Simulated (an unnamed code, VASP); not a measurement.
## Cross-check of Sb between VASP and the unnamed code

Aim: how closely do two programs agree when they are given the same cell, functional and k mesh? Of the first pair: The structure shown is the start of the unnamed-code relaxation below; VASP solves that cell, so the two are compared at the walk's first step.

Method: plane waves, with VASP 6.6.1 beside it; single point at PBEsol and zone-centre phonons at PBEsol, in the unnamed code.

**1. The structure**

The cell holds 2 atoms: 2 Sb. Cell: a = 4.120 Å, b = 4.120 Å, c = 27.080 Å, α = 90.0°, β = 90.0°, γ = 120.0°. Vacuum lies along c. The height across the vacuum is the one that the program set for its solve, not the one typed.

As a file:

```cif
data_structure
_symmetry_space_group_name_H-M 'P 1'
_symmetry_Int_Tables_number 1
_cell_length_a 4.1200
_cell_length_b 4.1200
_cell_length_c 27.0800
_cell_angle_alpha 90.000
_cell_angle_beta 90.000
_cell_angle_gamma 120.000
_cell_volume 398.08
loop_
_atom_site_label
_atom_site_type_symbol
_atom_site_fract_x
_atom_site_fract_y
_atom_site_fract_z
_atom_site_occupancy
Sb1 Sb 0.33333 0.66667 0.39956 1
Sb2 Sb 0.66667 0.33333 0.33900 1
```

**2. The unnamed code: relaxation, PBEsol**

The unnamed code runs on its default PAW (the set named soft_2) files.

The two programs are compared at the cell with which this relaxation starts, whose forces are those of its first step.

The input, input.yaml:

```yaml
crystal:
  lattice:
    - [4.12, 0.0, 0.0]
    - [-2.06, 3.56802, 0.0]
    - [0.0, 0.0, 20.0]
  atoms:
    - { symbol: Sb, position: [0.333333, 0.666667, 0.541] }
    - { symbol: Sb, position: [0.666667, 0.333333, 0.459] }
  periodic: [true, true, false]
kpoints:
  mp_grid: { grid: [9, 9, 1] }
hamiltonian:
  xc: pbesol
scf:
  occupations: { method: gaussian, width: 0.02 }
output:
  forces: true
  stress: true
  eigenvalues: true
  write_density: true
  write_potential: true
  elf: true
  volumetric_format: npy
relax:
  adjacent_minimum: "off"
  f_tol: 0.005
  max_steps: 80
  cell: { stress_2d_tol: 0.02 }
```

Started as:

```
$ dft run input.yaml --threads 8 --pin off --max-ram 14336MiB --backend cpu --events-out ev --progress --plain --runs-dir out
```

Numbers of over 12 decimals in the logs are rounded to 6 here.

What it wrote:

```text
Warning: crystal.periodic: the lattice vector that does not repeat stood 0.000° off the slab's normal, 20.000 Å along it as the deck builds it. The run solves the slab on a vector along the normal, 27.080 Å long, with every atom where it was (on the deck's vector they left 18.36 Å outside them, and the widest stretch free of ions among them is 1.64 Å). A fractional position that the run reports is one of the run's ce [...]
Warning: the atoms were moved onto the symmetric positions of the space group found under crystal.symmetry.tolerance 1.0e-5 (fractional; no operation is sought that the atoms, as they stand in a round, miss by more than twice it, and no atom is moved by as much as it), and the run uses the moved positions. Before a round's move an operation carried an atom to 4.12e-6 Å from where it should land, the largest such dist [...]
[...]
SCF iter   7: F=—  HF=-12815.796571 eV  |F-HF|=—  |Δ(HF+E_count)|=   1.75e-9  Δρ=1.06e-7  dr2=4.28e-11  ethr=4.89e-12  ⟨swp⟩=3.1  Hψ=470  notcnv=0
SCF iter   8: F=-12815.796571 eV  HF=-12815.796571 eV  |F-HF|=9.09e-12  |Δ(HF+E_count)|=  1.13e-10  Δρ=1.12e-8  dr2=3.51e-13  ethr=1.00e-12  ⟨swp⟩=12.0  Hψ=1551  notcnv=0
SCF 3 converged in 8 iterations: F = -12815.796571 eV  dr2 = 3.51e-13
relax step   3: F+E_penalty+E_count = -12815.79657055 eV  Δ(F+E_penalty+E_count) = -1.117e-2 eV  max|allowed force component| = 3.112e-2 eV/Å  Δτ_max = 0.0117 Å  P = -0.576 N/m  Ω = 394.127 Å³  energy of the carried Pulay correction = +1.270e-4 eV  fix = [c, alpha, beta]  reactions: c -0.000 N/m  (8 SCF iters, accepted)
[...]
relax step   4: F+E_penalty+E_count = -12815.80212597 eV  Δ(F+E_penalty+E_count) = -5.555e-3 eV  max|allowed force component| = 1.728e-1 eV/Å  Δτ_max = 0.0202 Å  P = -0.017 N/m  Ω = 380.975 Å³  energy of the carried Pulay correction = +5.585e-4 eV  fix = [c, alpha, beta]  reactions: c -0.000 N/m  (5 SCF iters, dr2 threshold 2.00e-7 eV, accepted)
[...]
relax step   5: F+E_penalty+E_count = -12815.80399040 eV  Δ(F+E_penalty+E_count) = -1.864e-3 eV  max|allowed force component| = 1.812e-3 eV/Å  Δτ_max = 0.0111 Å  P = +0.015 N/m  Ω = 383.018 Å³  energy of the carried Pulay correction = +4.905e-4 eV  fix = [c, alpha, beta]  reactions: c +0.000 N/m  (5 SCF iters, dr2 threshold 2.00e-7 eV, accepted)
[...]
relax step   6: F+E_penalty+E_count = -12815.80346354 eV  Δ(F+E_penalty+E_count) = +5.269e-4 eV  max|allowed force component| = 1.685e-3 eV/Å  Δτ_max = 0.0000 Å  P = +0.016 N/m  Ω = 383.018 Å³  fix = [c, alpha, beta]  reactions: c +0.000 N/m  stress off target by 1.65e-2 N/m on what of the cell is left free  SCF on the basis re-selected at this cell (its energy is not comparable with the rows above)  (6 SCF iters)
basis re-selected at this cell: Δ(F+E_penalty+E_count) = +5.269e-4 eV, ΔP = +0.002 N/m vs the last step (what re-selecting the basis moved, of the pressure what is left beyond the Pulay correction that the steps carried, after the strain that the cell walked since its last selection, with what the two solves' SCF thresholds leave and, on support functions, any second-order correction that the steps lacked; it is no m [...]
SCF converged after 6 iterations
Free energy (F): -12815.803464 eV
Harris-Foulkes:  -12815.803464 eV  (|F-HF|=2.55e-11)
Internal energy: -12815.803464 eV  (E = F + TS)
E sigma→0 (E₀):  -12815.803464 eV
Fermi energy:    -4.190024 eV
--- Per-component energies (eV) ---
  E_band       = -758.887199
  E_kinetic    = 414.385022
  E_local      = -35934.786039  (includes V_loc(G=0)·N_el)
  E_nonlocal   = 728.220884
  E_hartree    = 17606.624336
  E_xc         = -274.039477
  E_vxc        = -191.909374  (∫ρ·V_xc dr)
  E_paw        = -8999.228178  (= ΣΔE_a)
  E_vpaw       = -988.046423  (= ΣTr[D̂ρ^β])
  E_aug_tail   = -0.000004  (compensation charges beyond the density's cutoff)
  E_ewald      = 13642.356278
  E_core_change = 0.663714  (= ΣΔE_core)
  E_smearing   = -0.000000  (= −TS)
  E_closure    = -0.000000  (closes the sum)
  Σ components = -12815.803464   (vs F -12815.803464, Δ=0.00e0)
--- Forces (eV/Å), atoms counted from 1 ---
  atom   1  Sb    -0.00000000     0.00000000    -0.00168550
  atom   2  Sb     0.00000000    -0.00000000     0.00168550
  max |Σ_I F_I| component: 9.25e-18 eV/Å
--- 2D stress c σ (N/m, compression-positive) ---
        0.016476      -0.000000       0.000000
       -0.000000       0.016476       0.000000
        0.000000       0.000000       0.000000
  P = ½ c Tr σ = 0.0165 N/m
--- Band table (eV; the first three rows and the last of 12) ---
  k-point 0: bands = ["-33.3861", "-33.3861", "-33.3014", "-33.3014", "-33.2591", "-33.1809", "-33.1809", "-33.1439", "-33.0938", "-33.0938", "-16.4206", "-11.2688", "-5.5800", "-4.7646", "-4.7646", "-3.0841", "-1.9433", "-1.9433", "-0.4945"]
  k-point 1: bands = ["-33.3850", "-33.3790", "-33.3007", "-33.2970", "-33.2568", "-33.1839", "-33.1813", "-33.1457", "-33.1021", "-33.0942", "-16.2813", "-11.2498", "-5.9315", "-5.5145", "-5.0731", "-2.6650", "-1.8260 (-1.8260°)", "-1.6567", "-0.3059"]
  k-point 2: bands = ["-33.3823", "-33.3590", "-33.2990", "-33.2845", "-33.2494", "-33.1928", "-33.1834", "-33.1509", "-33.1248", "-33.0953", "-15.8716", "-11.3104", "-7.3518", "-5.6487", "-5.4357", "-3.3821", "-1.2673 (-1.2673°)", "-1.2261", "0.0081"]
  k-point 11: bands = ["-33.3764", "-33.2694", "-33.2681", "-33.2681", "-33.2342", "-33.2342", "-33.2078", "-33.1755", "-33.1755", "-33.1022", "-13.4257", "-13.4257", "-8.5708", "-6.7457", "-6.7457", "-3.4773", "-1.2127", "-1.2127", "1.8261"]
  ° read free of the cell's end (the report's vacuum.weakly_bound_levels)
--- Relaxed structure (5 steps of the walk, 4 accepted, 1 SCFs on fresh bases) ---
  F+E_penalty+E_count = -12815.80346354 eV   max|allowed force component| = 1.685e-3 eV/Å   (the final SCF, on the basis selected at the relaxed cell)
  cell:  # Å, volume = 383.0181 Å³
    - [4.041290, 0, 0]
    - [-2.020645, 3.499860, 0]
    - [0, 0, 27.080000]
  atoms:
    - { symbol: Sb, position: [0.333333, 0.666667, 0.399462] }
    - { symbol: Sb, position: [0.666667, 0.333333, 0.339090] }
```

Run time: 8.7 s. Hardware: 8 threads of Intel Xeon Platinum 8488C (Sapphire Rapids), shared host.

**3. VASP: single point, PBEsol, start cell, pair 1**

The same cell, functional, mesh and smearing now go to VASP, with its own data sets.

Lines of VASP's logs that name or quote its potential files are left out.

The input, INCAR:

```
SYSTEM = Sb
PREC = Accurate
ENCUT = 400
EDIFF = 1E-06
NELM = 120
ISMEAR = 0
SIGMA = 0.02
LREAL = .FALSE.
ALGO = Normal
GGA = PS
NBANDS = 11
LORBIT = 11
LWAVE = .FALSE.
LCHARG = .FALSE.
ISIF = 2
LDIPOL = .TRUE.
IDIPOL = 3
DIPOL = 0.5 0.5 0.369
LVHAR = .TRUE.
LASPH = .TRUE.
GGA_COMPAT = .FALSE.
EFERMI = MIDGAP
NELMDL = -8
KPAR = 2
```

The input, POSCAR:

```
Sb
1.0
    4.1199970000      0.0000000000      0.0000000000
   -2.0599990000      3.5680220000      0.0000000000
    0.0000000000      0.0000000000     27.0800000000
Sb
2
Direct
    0.3333335077      0.6666668535      0.3995568685
    0.6666668752      0.3333334268      0.3389955687
```

The input, KPOINTS:

```
Automatic mesh
0
Gamma
9 9 1
0 0 0
```

PAW data sets: Sb (PBE family, release 64).

Started as:

```
$ mpirun -np 2 vasp_std
```

What it wrote:

```text
[banner, memory and clock lines left out]
running    2 mpi-ranks, on    1 nodes
 distrk:  each k-point on    1 cores,    2 groups
 distr:  one band on    1 cores,    1 groups

 POSCAR found type information on POSCAR Sb
 POSCAR found :  1 types and       2 ions
|                                                                             |
|               ----> ADVICE to this user running VASP <----                  |
|                                                                             |
|     You enforced a specific xc type in the INCAR file but a different       |
|     [... a line on the potential file left out ...]
|     I HOPE YOU KNOW WHAT YOU ARE DOING!                                     |
|                                                                             |

 LDA part: xc-table for (Slater+PW92), standard interpolation
 POSCAR, INCAR and KPOINTS ok, starting setup
 FFT: planning ... GRIDC
 FFT: planning ... GRID_SOFT
 FFT: planning ... GRID
 WAVECAR not read
 entering main loop
       N       E                     dE             d eps       ncg     rms          rms(c)
DAV:   1     0.491424237698E+02    0.49142E+02   -0.21512E+03   264   0.440E+02
DAV:   2    -0.479261636283E+01   -0.53935E+02   -0.49187E+02   420   0.847E+01
DAV:   3    -0.872873167517E+01   -0.39361E+01   -0.39298E+01   385   0.295E+01
DAV:   4    -0.878027710096E+01   -0.51545E-01   -0.51538E-01   337   0.426E+00
DAV:   5    -0.878211010198E+01   -0.18330E-02   -0.18330E-02   384   0.910E-01
DAV:   6    -0.878215152498E+01   -0.41423E-04   -0.41423E-04   363   0.107E-01
DAV:   7    -0.878215225837E+01   -0.73339E-06   -0.73338E-06   384   0.140E-02
DAV:   8    -0.878215228047E+01   -0.22095E-07   -0.22089E-07   269   0.191E-03    0.281E+00
DAV:   9    -0.874266057826E+01    0.39492E-01   -0.15347E-02   309   0.573E-01    0.173E+00
DAV:  10    -0.871716193137E+01    0.25499E-01   -0.38684E-02   306   0.936E-01    0.988E-02
DAV:  11    -0.871721180540E+01   -0.49874E-04   -0.20573E-03   300   0.239E-01    0.356E-02
DAV:  12    -0.871705068897E+01    0.16112E-03   -0.27772E-04   376   0.839E-02    0.201E-02
DAV:  13    -0.871702747105E+01    0.23218E-04   -0.13591E-04   290   0.468E-02    0.120E-02
DAV:  14    -0.871707791742E+01   -0.50446E-04   -0.40058E-05   330   0.235E-02    0.736E-03
DAV:  15    -0.871725490640E+01   -0.17699E-03   -0.27843E-05   317   0.225E-02    0.303E-03
DAV:  16    -0.871731039404E+01   -0.55488E-04   -0.25728E-06   361   0.624E-03    0.162E-03
DAV:  17    -0.871733827369E+01   -0.27880E-04   -0.20701E-06   315   0.509E-03    0.868E-04
DAV:  18    -0.871736069601E+01   -0.22422E-04   -0.18462E-06   339   0.327E-03    0.513E-04
DAV:  19    -0.871737313407E+01   -0.12438E-04   -0.34039E-07   332   0.154E-03    0.275E-04
DAV:  20    -0.871738080743E+01   -0.76734E-05   -0.30522E-07   282   0.125E-03    0.175E-04
DAV:  21    -0.871738186977E+01   -0.10623E-05   -0.12951E-08   263   0.329E-04    0.733E-05
DAV:  22    -0.871738256975E+01   -0.69998E-06   -0.16941E-08   253   0.276E-04
   1 F= -.87173826E+01 E0= -.87173826E+01  d E =0.000000E+00
```

Parts of OUTCAR (step 3):

```text
ion  position               nearest neighbor table
   1  0.333  0.667  0.400-   2 2.89   2 2.89   2 2.89
   2  0.667  0.333  0.339-   1 2.89   1 2.89   1 2.89

  LATTYP: Found a hexagonal cell.
 ALAT       =     4.1199970000
 C/A-ratio  =     6.5728203200

 Subroutine GETGRP returns: Found 12 space group operations
 (whereof  6 operations were pure point group operations)

The static configuration has the point symmetry C_3v.
 The point group associated with its full space group is D_3d.

 Found     12 irreducible k-points:

   k-points           NKPTS =     12   k-points in BZ     NKDIM =     12   number of bands    NBANDS=     11

   dimension x,y,z NGX =    28 NGY =   28 NGZ =  180
   dimension x,y,z NGXF=    56 NGYF=   56 NGZF=  360

   ENCUT  =  400.0 eV  29.40 Ry    5.42 a.u.   6.72  6.72 44.16*2*pi/ulx,y,z

   NELECT =      10.0000    total number of electrons

 k-points in reciprocal lattice and weights: Automatic mesh
   0.00000000  0.00000000  0.00000000       0.012
   0.11111111  0.00000000  0.00000000       0.074
   0.22222222  0.00000000  0.00000000       0.074
   0.33333333  0.00000000  0.00000000       0.074
   0.44444444  0.00000000  0.00000000       0.074
   0.11111111  0.11111111  0.00000000       0.074
   0.22222222  0.11111111  0.00000000       0.148
   0.33333333  0.11111111  0.00000000       0.148
   0.44444444  0.11111111  0.00000000       0.074
   0.22222222  0.22222222  0.00000000       0.074
   0.33333333  0.22222222  0.00000000       0.148
   0.33333333  0.33333333  0.00000000       0.025

 dipolmoment           0.000000      0.000000      0.000002 electrons x Angstroem

 average (electrostatic) potential at core
       1 -95.1274       2 -95.1274

 E-fermi :  -2.5574

 k-point     1 :       0.0000    0.0000    0.0000
  band No.  band energies     occupation
      1     -14.4701      2.00000
      2      -9.4841      2.00000
      3      -3.7495      2.00000
      4      -3.1871      2.00000
      5      -3.1871      2.00000
      6      -1.6725      0.00000
      7      -0.4038      0.00000
      8      -0.4038      0.00000
      9       1.2459      0.00000
     10       1.4921      0.00000
    ...

 k-point     2 :       0.1111    0.0000    0.0000
  band No.  band energies     occupation
      1     -14.3396      2.00000
      2      -9.4848      2.00000
      3      -4.2850      2.00000
      4      -3.6964      2.00000
      5      -3.4705      2.00000
      6      -1.1459      0.00000
      7      -0.3655      0.00000
      8      -0.1344      0.00000
      9       1.4121      0.00000
     10       1.6358      0.00000
    ...

 k-point     3 :       0.2222    0.0000    0.0000
  band No.  band energies     occupation
      1     -13.9562      2.00000
      2      -9.5986      2.00000
      3      -5.5760      2.00000
      4      -4.0060      2.00000
      5      -3.6573      2.00000
      6      -1.7481      0.00000
      7       0.2531      0.00000
      8       0.2875      0.00000
      9       1.7306      0.00000
     10       2.0563      0.00000
    ...

  Total       -0.8251016     -0.8251015     -0.3343435      0.0000001      0.0000000      0.0000000
  in kB       -3.3208168     -3.3208167     -1.3456444      0.0000005      0.0000000      0.0000000
  external PRESSURE =      -2.6624260 kB  Pullay stress =       0.0000000 kB

  energy-cutoff  :      400.00
  volume of cell :      398.08
      direct lattice vectors                 reciprocal lattice vectors
     4.119997000  0.000000000  0.000000000     0.242718623  0.140133699  0.000000000
    -2.059999000  3.568022000  0.000000000     0.000000000  0.280267330  0.000000000
     0.000000000  0.000000000 27.080000000     0.000000000  0.000000000  0.036927622

 POSITION                                       TOTAL-FORCE (eV/Angst)
 -----------------------------------------------------------------------------------
      0.00000      2.37868     10.82000         0.000000      0.000000     -0.200514
      2.06000      1.18934      9.18000        -0.000000     -0.000000      0.200514
 -----------------------------------------------------------------------------------
    total drift:                               -0.000169     -0.000172      0.000059

  FREE ENERGIE OF THE ION-ELECTRON SYSTEM (eV)
  ---------------------------------------------------
  free  energy   TOTEN  =        -8.7173825697 eV

  energy  without entropy=       -8.7173825697  energy(sigma->0) =       -8.71738257

 vacuum level on the upper side and lower side of the slab         1.723         1.723

 total charge
# of ion       s       p       d       tot
------------------------------------------
    1        1.214   1.160   0.026   2.400
    2        1.214   1.160   0.026   2.400
--------------------------------------------------
tot          2.428   2.319   0.052   4.799

[... 3 further parts left out ...]
```

The run ends at a pressure of -0.27 GPa, with forces up to 0.20 eV/Å.

**4. Comparison**

Known differences besides the potentials themselves: the unnamed code cuts the interaction across the vacuum, VASP repeats the sheet with a dipole correction; the data sets hold 30 valence electrons in the unnamed code (on its default PAW (the set named soft_2) files) and 10 in VASP; the unnamed code makes its cores anew for this functional, VASP keeps those of its PBE data sets; the unnamed code takes its cutoff from its data sets, VASP runs at 400 eV. Total energies have different zeros and are not compared.

Forces (eV/Å; atoms numbered as in POSCAR):

```csv
atom,"unnamed code x, y, z","VASP x, y, z"
Sb1,"0.000, 0.000, -0.303","0.000, 0.000, -0.201"
Sb2,"0.000, 0.000, 0.303","0.000, 0.000, 0.201"
```

The forces differ by 59 meV/Å r.m.s., which is 51.1 % of the r.m.s. force of 0.116 eV/Å (both taken over all components). With vacuum in the cell, a pressure given here is an average over mostly empty space and none of the material.

**5. Other set-ups**

Further runs change the set-up of one program: the unnamed code's method, potentials or start, or VASP's data sets, cutoff or form of LDA. The table gives that difference for each run.

```csv
run,r.m.s. force difference (meV/Å)
as above,59
VASP with the data sets Sb_d_GW,0.36
```

**6. The unnamed code: relaxation, PBEsol**

This run makes the geometry at which the two programs are then compared.

The structure compared here is the end of the unnamed-code relaxation.

input.yaml, the sections that differ from step 2:

```yaml
crystal:
  lattice:
    - [4.0412897902, 0.0, 0.0]
    - [-2.0206448951, 3.4998596223, 0.0]
    - [0.0, 0.0, 27.08]
  atoms:
    - { symbol: Sb, position: [0.3333333333, 0.6666666667, 0.3994620069] }
    - { symbol: Sb, position: [0.6666666667, 0.3333333333, 0.3390904303] }
  periodic: [true, true, false]
scf:
  occupations: { method: fixed }
relax:
  adjacent_minimum: "off"
  f_tol: 0.001
  max_steps: 60
  cell: { stress_2d_tol: 0.002 }
# kpoints, hamiltonian, output: as in step 2
```

Started as:

```
$ dft run input.yaml --threads 8 --pin off --max-ram 14336MiB --backend cpu --events-out ev --progress --plain --runs-dir out
```

What it wrote:

```text
[...]
Crystal: 2 atoms, lattice volume = 383.018 Å³
Basis set: ecut = 420 eV, 7519 PW (Γ), exchange–correlation on 60×60×384 points (8 copies of the dense FFT grid, shifted against one another)
Bands: 19, of which v1, the nominal top of the filled ones, is band 15 counted from 1 (14 counted from 0)
Symmetry: 12 space group operations
[...]
k-points: 12 of 81
[...]
° read free of the cell's end (the report's vacuum.weakly_bound_levels)
--- Relaxed structure (4 steps of the walk, 4 accepted, 1 SCFs on fresh bases) ---
[...]
cell:  # Å, volume = 383.3453 Å³
    - [4.043016, 0, 0]
    - [-2.021508, 3.501354, 0]
    - [0, 0, 27.08]
  atoms:
    - { symbol: Sb, position: [0.333333, 0.666667, 0.399447] }
    - { symbol: Sb, position: [0.666667, 0.333333, 0.339106] }
[key lines of the parts left out:]
SCF converged after 8 iterations
Free energy (F): -12815.803465 eV
Fermi energy:    -4.770701 eV
P = ½ c Tr σ = 0.0001 N/m
```

Elapsed: 6.8 s, on 8 threads of Intel Xeon Platinum 8488C (Sapphire Rapids), shared host.

(Part 1 of 2 ends here.)

[Lines on the potential files, build, host, timing and source positions are cut from VASP's logs without a mark.]

[Logs are printed without paths, hosts, clocks, repeated set-up lines and the standing remarks that a program may print on its own settings, such as how far it seeks lower states.]

[Hosts, paths, dates, database ids (printed as entryN), source tags and the programs' standing remarks are cut or masked in the printed files.]
